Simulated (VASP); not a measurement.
# Si3Ge (Fm-3m) in VASP: further runs, part 2 of 2

VASP 6.6.1. The steps go on from the part before.

### 4 Relaxation of cell and atoms, PBE

This run uses another cell than the first one, of 14.60 Å³/atom, 0.683 times its volume.

INCAR

```
SYSTEM = Si3Ge
PREC = Normal
ENCUT = 520
EDIFF = 1E-4
ISMEAR = 0
SIGMA = 0.15
LREAL = .FALSE.
LASPH = .TRUE.
NELM = 60
ALGO = Fast
ISIF = 3
LWAVE = .FALSE.
LCHARG = .FALSE.
GGA = PE
IBRION = 2
NSW = 24
EDIFFG = -0.08
```

KPOINTS

```
Automatic mesh
0
G
  9 9 3
  0 0 0
```

POSCAR

```
Si3Ge
1.0
    2.7402307200      0.0000000000      0.0000000000
   -1.3701153600      2.3731094200      0.0000000000
    0.0000000000      0.0000000000      8.9836760500
Si Ge
3 1
Direct
    0.6666666700      0.3333333300      0.5000000000
    0.3333333300      0.6666666700      0.2540725200
    0.3333333300      0.6666666700      0.7459274800
    0.6666666700      0.3333333300      0.0000000000
```

Potentials or basis: VASP PAW PBE potentials, release 64 (Si, Ge_d).

Started as:

```console
cat potpaw_PBE.64/Si/POTCAR potpaw_PBE.64/Ge_d/POTCAR > POTCAR
mpirun -np 1 vasp_std > vasp.out
```

OUTCAR:

```text
SYSTEM = Si3Ge
   PREC = Normal
   ENCUT = 520
   EDIFF = 1E-4
   ISMEAR = 0
   LREAL = .FALSE.
   LASPH = .TRUE.
   NELM = 60
   ISIF = 3
   GGA = PE
   IBRION = 2
   NSW = 24
   EDIFFG = -0.08

 ion  position               nearest neighbor table
   1  0.667  0.333  0.500-   2 2.72   3 2.72   2 2.72   3 2.72   2 2.72   3 2.72
   2  0.333  0.667  0.254-   1 2.72   1 2.72   1 2.72   4 2.78   4 2.78   4 2.78
   3  0.333  0.667  0.746-   1 2.72   1 2.72   1 2.72   4 2.78   4 2.78   4 2.78
   4  0.667  0.333  0.000-   2 2.78   3 2.78   2 2.78   3 2.78   2 2.78   3 2.78

  LATTYP: Found a hexagonal cell.
 ALAT       =     2.7402307200
 C/A-ratio  =     3.2784378280

  Lattice vectors:

 A1 = (   2.7402307200,   0.0000000000,   0.0000000000)
 A2 = (  -1.3701153600,   2.3731094200,   0.0000000000)
[... 778 lines left out ...]

  energy  without entropy=      -18.7392657525  energy(sigma->0) =      -18.75110980

[... ionic steps 4 to 7 ...]

--------------------------------------- Ionic step        8  -------------------------------------------

 number of electron      26.0000011 magnetization

------------------------ aborting loop because EDIFF is reached ----------------------------------------
[... 71 lines left out ...]
--------------------------------------- Ionic step       10  -------------------------------------------

 number of electron      26.0000008 magnetization

 Free energy of the ion-electron system (eV)
  ---------------------------------------------------
  entropy T*S    EENTRO =        -0.02419281
  ext. energy  EPLUGINS =         0.00000000
  ---------------------------------------------------
  free energy    TOTEN  =       -18.78439039 eV

  energy without entropy =      -18.76019758  energy(sigma->0) =      -18.77229399

 E-fermi :   9.0048     XC(G=0): -11.1593

 val. band max:        8.9878475311   @ k =   0.3333   0.1111   0.3333
 cond. band min:       9.0128852063   @ k =   0.2222   0.1111   0.3333
 fundamental gap:      0.0250376752
 Fermi energy:         9.0047780488

 k-point     1 :       0.0000    0.0000    0.0000
  band No.  band energies     occupation
      1     -15.9610      2.00000
      2     -15.9427      2.00000
      3     -15.9427      2.00000
      4     -15.8352      2.00000
      5     -15.8352      2.00000
      6      -5.0061      2.00000
[... 500 lines left out ...]
  FREE ENERGIE OF THE ION-ELECTRON SYSTEM (eV)
  ---------------------------------------------------
  free  energy   TOTEN  =       -18.7843903921 eV

  energy  without entropy=      -18.7601975817  energy(sigma->0) =      -18.77229399

 reached required accuracy - stopping structural energy minimisation
```

OSZICAR:

```text
N       E                     dE             d eps       ncg     rms          rms(c)
DAV:   1     0.145797987243E+03    0.14580E+03   -0.12592E+04   836   0.291E+03
DAV:   2    -0.111960778294E+01   -0.14692E+03   -0.14425E+03   864   0.512E+02
DAV:   3    -0.180668616643E+02   -0.16947E+02   -0.16091E+02  1055   0.111E+02
DAV:   4    -0.187144834161E+02   -0.64762E+00   -0.60364E+00  1036   0.194E+01
[... 60 lines left out ...]
       N       E                     dE             d eps       ncg     rms          rms(c)
DAV:   1    -0.187849776896E+02   -0.18193E-02   -0.56145E-02  1141   0.239E+00    0.178E-01
RMM:   2    -0.187845763093E+02    0.40138E-03   -0.27602E-03   919   0.534E-01    0.898E-02
RMM:   3    -0.187844039182E+02    0.17239E-03   -0.53748E-04   862   0.253E-01    0.297E-02
RMM:   4    -0.187843903921E+02    0.13526E-04   -0.10201E-04   490   0.980E-02
  10 F= -.18784390E+02 E0= -.18772294E+02  d E =-.835155E-02
```

CONTCAR:

```text
Si3Ge
   1.00000000000000
     2.7798422819638811   -0.0000000000000000   -0.0000000000000000
    -1.3899211409819405    2.4074140391225063   -0.0000000000000000
     0.0000000000000000   -0.0000000000000000    9.4892787810577524
  Si              Ge
     3     1
Direct
     0.6666666699999979    0.3333333300000021    0.5000000000000000
     0.3333333300000021    0.6666666699999979    0.2618505652685790
     0.3333333300000021    0.6666666699999979    0.7381494347314209
     0.6666666699999979    0.3333333300000021    0.0000000000000000

  0.00000000E+00  0.00000000E+00  0.00000000E+00
  0.00000000E+00  0.00000000E+00  0.00000000E+00
  0.00000000E+00  0.00000000E+00  0.00000000E+00
  0.00000000E+00  0.00000000E+00  0.00000000E+00
```

Wall time 28 s (1 thread of Intel Xeon 6975P-C (Granite Rapids), shared host); peak memory 0.15 GiB.

What came out:

| Property | Result |
| --- | --- |
| Free energy | -18.7844 eV |
| Relaxed volume | 15.88 Å³/atom |
| Relaxed cell | a = 2.780 Å, b = 2.780 Å, c = 9.489 Å, α = 90.00°, β = 90.00°, γ = 120.00° |
| Space group after relaxing (to 0.05 Å) | P-6m2 (No. 187) |
| Energy gained by relaxing | 38.0 meV/atom |
| Ionic steps | 10 |
| Pressure after relaxing | -0.6 GPa |
| Largest force after relaxing | 0.066 eV/Å |

Forces on the atoms (eV/Å):
```
Si   0.000  0.000  0.000
Si   0.000  0.000  0.066
Si   0.000  0.000 -0.066
Ge   0.000  0.000  0.000
```

Step by step:
```
step  energy change (eV)  largest force (eV/Å)  pressure (GPa)  volume (Å³)
   1              0.0000                0.3956            7.46        58.42
   2             -0.1275                0.2749           -1.57        64.34
   3             -0.1305                0.2833            0.20        63.36
   4             -0.1303                0.2794           -2.24        63.76
   5             -0.1306                0.2809            0.28        63.49
   6             -0.1305                0.2804           -1.16        63.62
   7             -0.1405                0.2321           -0.17        63.32
   8             -0.1436                0.2064            0.46        63.09
   9             -0.1506                0.1076           -0.89        63.38
  10             -0.1519                0.0663           -0.62        63.50
```

Final structure:
```
CELL_PARAMETERS angstrom
2.77984 0.00000 0.00000
-1.38992 2.40741 0.00000
0.00000 0.00000 9.48928
ATOMIC_POSITIONS crystal
Si 0.66667 0.33333 0.50000
Si 0.33333 0.66667 0.26185
Si 0.33333 0.66667 0.73815
Ge 0.66667 0.33333 0.00000
```

Caveat: the bands computed are all filled at some k points, so no gap is given.

A second look at the settings:

The output of the VASP run above holds a warning:

```
Your highest band is occupied at some k-points! Unless you are
performing a calculation for an insulator or semiconductor, without
unoccupied bands, you have included TOO FEW BANDS!! Please increase
the parameter NBANDS in file INCAR to ensure that the highest band
is unoccupied at all k-points. It is always recommended to include
a few unoccupied bands to accelerate the convergence of
molecular-dynamics runs (even for insulators or semiconductors),
since the presence of unoccupied bands improves wavefunction
prediction and helps to suppress 'band-crossings'.
```

With 17 bands the highest one wasn't always empty. A run without an empty band can't tell whether further states should be occupied, and if they should, its results are off.

So the calculation was run again with this line in the INCAR, all else as before:

```
NBANDS = 24
```

The warning no longer appears.

|  | first run | second run |
| --- | --- | --- |
| energy per atom, σ → 0 (eV) | -4.6931 | -4.6929 |
| relaxed volume per atom (Å³) | 15.88 | 15.74 |
| relaxed length of the first cell vector (Å) | 2.780 | 2.777 |
| relaxed length of the third cell vector (Å) | 9.489 | 9.429 |

The relaxed cell differs a little between the runs, which may also reflect where each relaxation stopped.

Both runs used VASP 6.6.1, the later one in a build with local bug fixes that don't change this comparison. The second took 35 s on one core of an Intel Xeon 6975P-C, on a shared host.
